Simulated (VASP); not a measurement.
# How thick must a slab of Ru(0001) be?, part 3 of 7 (continued)

How many layers does a slab of Ru(0001) need before surface energy, work function and relaxation settle?

VASP 6.6.1; PBE; plane waves and PAW (Ru).

So far. Step 4 (Surface relaxation, layers 4): The run ended after 7 ionic steps, 0.047 eV below its first step, once the forces on the free atoms met EDIFFG = -0.01. Step 5 (The vacuum level, layers 4): The vacuum level lies 5.01 eV above the Fermi level at the upper face; both faces agree, as the slab has next to no dipole.

## (7) The vacuum level, layers 5

Changes to INCAR since step 6:

```diff
@@ -16,7 +16,6 @@
 KPAR = 4
-IBRION = 2
-NSW = 50
-ISIF = 2
-EDIFFG = -0.01
-POTIM = 0.4
-MAXMIX = 40
+IDIPOL = 3
+LDIPOL = .TRUE.
+DIPOL = 0.5 0.5 0.5
+LVHAR = .TRUE.
+LVACPOTAV = .TRUE.
```

Input file POSCAR:

```
Ru
1.0
    2.7165857857      0.0000000000      0.0000000000
    1.3582928928      2.3526323020      0.0000000000
    0.0000000000      0.0000000000     23.5490175884
Ru
5
Direct
    0.0000000000      0.0000000000      0.3209235943
    0.6666666700      0.6666666700      0.4083996170
    0.0000000000      0.0000000000      0.5000000000
    0.6666666700      0.6666666700      0.5916003830
    0.0000000000      0.0000000000      0.6790764057
```

KPOINTS is that of step 6.

Run with:

```
$ mpirun -np 4 vasp_std
```

The log of the run:

```text
[... set-up lines as in an earlier step ...]
 entering main loop
       N       E                     dE             d eps       ncg     rms          rms(c)
DAV:   1     0.182756262460E+03    0.18276E+03   -0.13972E+04  1404   0.908E+02
DAV:   2    -0.337813605578E+02   -0.21654E+03   -0.20733E+03  1682   0.233E+02
DAV:   3    -0.469470094803E+02   -0.13166E+02   -0.12280E+02  1990   0.512E+01
DAV:   4    -0.475573377939E+02   -0.61033E+00   -0.60030E+00  1738   0.105E+01
[...]
RMM:  25    -0.441693982457E+02   -0.27886E-05   -0.44573E-07   799   0.301E-03    0.121E-03
RMM:  26    -0.441693998052E+02   -0.15595E-05   -0.25236E-07   463   0.176E-03    0.273E-04
RMM:  27    -0.441693999989E+02   -0.19371E-06   -0.99299E-08   275   0.138E-03
 [... a notice as in an earlier step ...]

   1 F= -.44169400E+02 E0= -.44167967E+02  d E =-.429788E-02
```

Run time: 36 s. Hardware: 4 MPI ranks; peak memory 0.55 GiB.

Parts of OUTCAR (step 7):

```text
  Total       -3.5250867     -3.5250867     -0.2018190      0.0000000      0.0000000      0.0000000
  in kB      -37.5258132    -37.5258132     -2.1484356      0.0000000      0.0000000      0.0000000
  external PRESSURE =     -25.7333540 kB  Pullay stress =       0.0000000 kB

 POSITION                                       TOTAL-FORCE (eV/Angst)
 -----------------------------------------------------------------------------------
      0.00000      0.00000      7.55744        -0.000000     -0.000000     -0.002139
      2.71659      1.56842      9.61741         0.000000      0.000000     -0.000412
      0.00000      0.00000     11.77451         0.000000      0.000000      0.000000
      2.71659      1.56842     13.93161         0.000000      0.000000      0.000412
      0.00000      0.00000     15.99158        -0.000000     -0.000000      0.002139
 -----------------------------------------------------------------------------------
    total drift:                               -0.000001     -0.000001      0.000000

  FREE ENERGIE OF THE ION-ELECTRON SYSTEM (eV)
  ---------------------------------------------------
  free  energy   TOTEN  =       -44.1693999989 eV

  energy  without entropy=      -44.1651021187  energy(sigma->0) =      -44.16796737

[... 2 parts as in an earlier step ...]

[... 1 further part left out ...]
[key lines of the parts left out:]
E-fermi :   3.0359
```

The vacuum level lies 4.93 eV above the Fermi level at the upper face; both faces agree, as the slab has next to no dipole.

The program found no field-free point at its default tolerance, but its printed level agrees with the flat part of the planar average.

## (8) Surface relaxation, layers 6

System of this step: Ru(0001). The cell holds 6 atoms: 6 Ru. Its edges and angles: a = 2.717 Å, b = 2.717 Å, c = 25.686 Å, α = 90.0°, β = 90.0°, γ = 60.0°. It derives from Ru. 6 layers of hcp Ru, cut at this functional's lattice. Vacuum lies along c.

Input file INCAR:

```
SYSTEM = Ru
PREC = Normal
ENCUT = 320
EDIFF = 1E-06
NELM = 120
ISMEAR = 1
SIGMA = 0.15
LREAL = .FALSE.
ALGO = Fast
GGA = PE
NBANDS = 30
LASPH = .TRUE.
LORBIT = 11
LWAVE = .FALSE.
LCHARG = .FALSE.
KPAR = 4
IBRION = 2
NSW = 50
ISIF = 2
EDIFFG = -0.01
POTIM = 0.4
MAXMIX = 40
```

Input file POSCAR:

```
Ru
1.0
    2.7165857857      0.0000000000      0.0000000000
    1.3582928928      2.3526323020      0.0000000000
    0.0000000000      0.0000000000     25.6862719855
Ru
6
Direct
    0.6666666700      0.6666666700      0.2919847600
    0.0000000000      0.0000000000      0.3751908600
    0.6666666700      0.6666666700      0.4583969500
    0.0000000000      0.0000000000      0.5416030500
    0.6666666700      0.6666666700      0.6248091400
    0.0000000000      0.0000000000      0.7080152400
```

KPOINTS is that of step 7.

Run with:

```
$ mpirun -np 4 vasp_std
```

The log of the run:

```text
[banner, memory and clock lines left out]
running    4 mpi-ranks, on    1 nodes
[...]
LDA part: xc-table for (Slater+PW92), standard interpolation
 POSCAR, INCAR and KPOINTS ok, starting setup
[...]
entering main loop
       N       E                     dE             d eps       ncg     rms          rms(c)
DAV:   1     0.221574148192E+03    0.22157E+03   -0.16803E+04  1642   0.958E+02
DAV:   2    -0.402711653573E+02   -0.26185E+03   -0.24214E+03  1884   0.245E+02
DAV:   3    -0.565938287688E+02   -0.16323E+02   -0.15385E+02  2430   0.534E+01
DAV:   4    -0.574510033121E+02   -0.85717E+00   -0.82698E+00  2090   0.108E+01
[...]
RMM:  26    -0.533828473356E+02   -0.47681E-05    0.23732E-06   920   0.247E-03    0.177E-03
RMM:  27    -0.533828499372E+02   -0.26016E-05    0.21665E-06   750   0.201E-03    0.729E-04
RMM:  28    -0.533828501444E+02   -0.20722E-06    0.12945E-06   547   0.147E-03
|                                                                             |
[...]
|     since the presence of unoccupied bands improves wavefunction            |
|     prediction and helps to suppress 'band-crossings'.                      |
|                                                                             |

   1 F= -.53382850E+02 E0= -.53383908E+02  d E =-.533829E+02
[...]
|     Your highest band is occupied at some k-points! Unless you are          |
[... from here on, the cycles between the ionic steps are left out ...]
   2 F= -.53447998E+02 E0= -.53449469E+02  d E =-.651477E-01
[...]
|     Your highest band is occupied at some k-points! Unless you are          |
   3 F= -.53455473E+02 E0= -.53456901E+02  d E =-.726229E-01
   4 F= -.53457952E+02 E0= -.53459575E+02  d E =-.247853E-02
   5 F= -.53458346E+02 E0= -.53460077E+02  d E =-.287303E-02
   6 F= -.53459049E+02 E0= -.53460734E+02  d E =-.703380E-03
   7 F= -.53460400E+02 E0= -.53461932E+02  d E =-.205402E-02
   8 F= -.53459605E+02 E0= -.53460818E+02  d E =-.125906E-02
   9 F= -.53460660E+02 E0= -.53462091E+02  d E =-.231354E-02
  10 F= -.53460660E+02 E0= -.53462085E+02  d E =-.231392E-02
  11 F= -.53460653E+02 E0= -.53462104E+02  d E =0.710572E-05
  12 F= -.53460667E+02 E0= -.53462103E+02  d E =-.658515E-05
[...]
reached required accuracy - stopping structural energy minimisation
```

Run time: 2.4 min. Hardware: 4 MPI ranks; peak memory 0.58 GiB.

From OUTCAR (step 8):

```text
  Total       -3.1078812     -3.1078812     -0.2418540      0.0000000      0.0000000      0.0000000
  in kB      -30.3316782    -30.3316782     -2.3603982      0.0000000      0.0000000      0.0000000
  external PRESSURE =     -21.0079182 kB  Pullay stress =       0.0000000 kB

 POSITION                                       TOTAL-FORCE (eV/Angst)
 -----------------------------------------------------------------------------------
      2.71659      1.56842      7.57080        -0.000000     -0.000000     -0.002609
      0.00000      0.00000      9.62089        -0.000000     -0.000000      0.002112
      2.71659      1.56842     11.75618        -0.000000     -0.000000      0.000063
      1.35829      2.35263     13.93010         0.000000     -0.000000     -0.000063
      2.71659      1.56842     16.06538         0.000000     -0.000000     -0.002112
      0.00000      0.00000     18.11547         0.000000      0.000000      0.002609
 -----------------------------------------------------------------------------------
    total drift:                               -0.000002     -0.000001     -0.000000

  FREE ENERGIE OF THE ION-ELECTRON SYSTEM (eV)
  ---------------------------------------------------
  free  energy   TOTEN  =       -53.4606666176 eV

  energy  without entropy=      -53.4649751299  energy(sigma->0) =      -53.46210279

[... 1 part as in an earlier step ...]

[... 3 further parts left out ...]
[key lines of the parts left out:]
E-fermi :   3.7831
```

The steps of the relaxation:

```csv
step,energy less that of the first step (eV),largest force (eV/Å)
1,0.0000,0.7874
2,-0.0651,0.3193
3,-0.0726,0.1384
4,-0.0751,0.0719
5,-0.0755,0.0600
6,-0.0762,0.0486
7,-0.0776,0.0203
8,-0.0768,0.0518
9,-0.0778,0.0111
10,-0.0778,0.0113
11,-0.0778,0.0143
12,-0.0778,0.0026
```

The atoms that moved most (Å):

```csv
atom,dx,dy,dz,length
Ru1,0.000,0.000,0.071,0.071
Ru6,0.000,0.000,-0.071,0.071
Ru3,0.000,0.000,-0.018,0.018
Ru4,0.000,0.000,0.018,0.018
Ru5,0.000,0.000,0.016,0.016
Ru2,0.000,0.000,-0.016,0.016
```

Final coordinates:

```xyz
6
Lattice="2.7166 0.0000 0.0000 1.3583 2.3526 0.0000 0.0000 0.0000 25.6863" Properties=species:S:1:pos:R:3
Ru    2.7166    1.5684    7.5708
Ru    0.0000    0.0000    9.6209
Ru    2.7166    1.5684   11.7562
Ru    0.0000    0.0000   13.9301
Ru    2.7166    1.5684   16.0654
Ru    0.0000    0.0000   18.1155
```

The run ended after 12 ionic steps, 0.078 eV below its first step, once the forces on the free atoms met EDIFFG = -0.01.

The program warns that the highest band is occupied in this run, so too few bands may distort its numbers.

## (9) The vacuum level, layers 6

Changes to INCAR since step 8:

```diff
@@ -16,7 +16,6 @@
 KPAR = 4
-IBRION = 2
-NSW = 50
-ISIF = 2
-EDIFFG = -0.01
-POTIM = 0.4
-MAXMIX = 40
+IDIPOL = 3
+LDIPOL = .TRUE.
+DIPOL = 0.5 0.5 0.5
+LVHAR = .TRUE.
+LVACPOTAV = .TRUE.
```

Input file POSCAR:

```
Ru
1.0
    2.7165857857      0.0000000000      0.0000000000
    1.3582928928      2.3526323020      0.0000000000
    0.0000000000      0.0000000000     25.6862719855
Ru
6
Direct
    0.6666666700      0.6666666700      0.2947410509
    0.0000000000      0.0000000000      0.3745537877
    0.6666666700      0.6666666700      0.4576832614
    0.0000000000      0.0000000000      0.5423167386
    0.6666666700      0.6666666700      0.6254462123
    0.0000000000      0.0000000000      0.7052589491
```

KPOINTS is that of step 8.

Run with:

```
$ mpirun -np 4 vasp_std
```

The log of the run:

```text
[... set-up lines as in an earlier step ...]
 entering main loop
       N       E                     dE             d eps       ncg     rms          rms(c)
DAV:   1     0.223920350221E+03    0.22392E+03   -0.16834E+04  1642   0.959E+02
DAV:   2    -0.404104279613E+02   -0.26433E+03   -0.24377E+03  1896   0.246E+02
DAV:   3    -0.566492313840E+02   -0.16239E+02   -0.15454E+02  2386   0.539E+01
DAV:   4    -0.575272625408E+02   -0.87803E+00   -0.84803E+00  2066   0.110E+01
[...]
RMM:  26    -0.534606647294E+02   -0.67481E-05    0.20269E-08   928   0.235E-03    0.774E-04
RMM:  27    -0.534606661691E+02   -0.14396E-05    0.21991E-07   506   0.164E-03    0.628E-04
RMM:  28    -0.534606668779E+02   -0.70879E-06    0.19366E-07   580   0.166E-03
 [... a notice as in an earlier step ...]

 [... a notice as in an earlier step ...]

   1 F= -.53460667E+02 E0= -.53462103E+02  d E =0.430772E-02
```

Elapsed: 37 s, on 4 MPI ranks; peak memory 0.55 GiB; 2.4 min of CPU time.

OUTCAR, selected parts (step 9):

```text
  Total       -3.1070380     -3.1070380     -0.2398366      0.0000000      0.0000000      0.0000000
  in kB      -30.3234482    -30.3234482     -2.3407092      0.0000000      0.0000000      0.0000000
  external PRESSURE =     -20.9958686 kB  Pullay stress =       0.0000000 kB

 POSITION                                       TOTAL-FORCE (eV/Angst)
 -----------------------------------------------------------------------------------
      2.71659      1.56842      7.57080        -0.000000     -0.000000     -0.001869
      0.00000      0.00000      9.62089         0.000000      0.000000     -0.000166
      2.71659      1.56842     11.75618        -0.000000     -0.000000      0.000170
      0.00000      0.00000     13.93010         0.000000      0.000000     -0.000170
      2.71659      1.56842     16.06538        -0.000000      0.000000      0.000166
      0.00000      0.00000     18.11547         0.000000      0.000000      0.001869
 -----------------------------------------------------------------------------------
    total drift:                               -0.000002     -0.000001     -0.000000

  FREE ENERGIE OF THE ION-ELECTRON SYSTEM (eV)
  ---------------------------------------------------
  free  energy   TOTEN  =       -53.4606668779 eV

  energy  without entropy=      -53.4649745976  energy(sigma->0) =      -53.46210278

[... 2 parts as in an earlier step ...]

[... 1 further part left out ...]
[key lines of the parts left out:]
E-fermi :   3.7832
```

The program warns that the highest band is occupied in this run, so too few bands may distort its numbers.

The vacuum level lies 5.01 eV above the Fermi level at the upper face; both faces agree, as the slab has next to no dipole.

The program found no field-free point at its default tolerance, but its printed level agrees with the flat part of the planar average.

## Rerun: too few bands

The log of the relaxation in step 8 has this warning:

```text
|               ----> ADVICE to this user running VASP <----                  |
|     Your highest band is occupied at some k-points! Unless you are          |
|     performing a calculation for an insulator or semiconductor, without     |
|     unoccupied bands, you have included TOO FEW BANDS!! Please increase     |
|     the parameter NBANDS in file INCAR to ensure that the highest band      |
|     is unoccupied at all k-points. It is always recommended to include      |
|     a few unoccupied bands to accelerate the convergence of                 |
|     molecular-dynamics runs (even for insulators or semiconductors),        |
|     since the presence of unoccupied bands improves wavefunction            |
|     prediction and helps to suppress 'band-crossings'.                      |
```

With 30 bands, the top one holds electrons at some k points. With no empty band above it, the run can't tell whether further states should hold some too. If they should, the Fermi level and all that follows from it are off.

The rerun has more bands. Changes to INCAR:

```diff
-NBANDS = 30
+NBANDS = 48
```

The runs side by side:

| run | bands | energy (eV) | Fermi energy (eV) | wall time |
| --- | --- | --- | --- | --- |
| first run | 30 | -53.4621 | 3.783 | 2.4 min |
| the same again | 30 | -53.4621 | 3.783 | 67 s |
| test | 40 | -53.4621 | 3.783 | 89 s |
| rerun | 48 | -53.4621 | 3.783 | 93 s |

The last step of the series changes these results by at most 0.0001 eV, which is about how well the rerun is converged in this setting. The warning on the bands is gone from the rerun's log. The first run was on 4 MPI ranks of AMD EPYC 7R43 (Zen 3), shared host. The new runs used another build of VASP 6.6.1, on 4 MPI ranks of AMD EPYC (Zen 5) in a virtual machine, shared host.

The tabulated results hardly change.

## A check: too few bands

The log of the work-function run in step 9 has this warning:

```text
|               ----> ADVICE to this user running VASP <----                  |
|     Your highest band is occupied at some k-points! Unless you are          |
|     performing a calculation for an insulator or semiconductor, without     |
|     unoccupied bands, you have included TOO FEW BANDS!! Please increase     |
|     the parameter NBANDS in file INCAR to ensure that the highest band      |
|     is unoccupied at all k-points. It is always recommended to include      |
|     a few unoccupied bands to accelerate the convergence of                 |
|     molecular-dynamics runs (even for insulators or semiconductors),        |
|     since the presence of unoccupied bands improves wavefunction            |
|     prediction and helps to suppress 'band-crossings'.                      |
```

With 30 bands, the top one holds electrons at some k points. With no empty band above it, the run can't tell whether further states should hold some too. If they should, the Fermi level and all that follows from it are off.

The log of the same run has this warning:

```text
|     Did not find any points to average over, which means that no vacuum     |
|     field-free region was found. Please increase the size of  your cell     |
|     in the dimension of the dipole correction to obtain accurate            |
|     workfunction values.                                                    |
```

Levels are measured from the potential in the vacuum, so it has to be flat there. Widening the vacuum shows whether it was wide enough.

The rerun has more bands and has 16 Å more vacuum, with the slab unchanged. Changes to INCAR:

```diff
-NBANDS = 30
+NBANDS = 48
```

The runs side by side:

| run | bands | cell height (Å) | work function, upper face (eV) | wall time |
| --- | --- | --- | --- | --- |
| first run | 30 | 25.7 | 5.013 | 37 s |
| the same again | 30 | 25.7 | 5.013 | 15 s |
| test | 40 | 33.7 | 5.014 | 28 s |
| rerun | 48 | 41.7 | 5.014 | 40 s |

The last two rows agree within 0.001 eV, so these results are converged in these settings to about that. The warning on the bands is gone from the rerun's log. The rerun's log still has the warning on the vacuum. The first run was on 4 MPI ranks of AMD EPYC 7R43 (Zen 3), shared host. The new runs used another build of VASP 6.6.1, on 4 MPI ranks of AMD EPYC (Zen 3) in a virtual machine, shared host.

The work function at the upper face goes from 5.013 to 5.014 eV (0.0 %). The other numbers above are still those of the first settings.

[end of part 3 of 7]

[Lines on the potential files, build, host, timing and source positions are cut from VASP's logs without a mark.]

[Logs are printed without paths, hosts, clocks, repeated set-up lines and the standing remarks that a program may print on its own settings, such as how far it seeks lower states.]

[Hosts, paths, dates, database ids (printed as entryN), source tags and the programs' standing remarks are cut or masked in the printed files.]

[Runs that stopped without an error message from VASP are left out.]

[In band tables of VASP the shares of atoms and orbitals are scaled to a sum of 1 inside the atoms' spheres.]
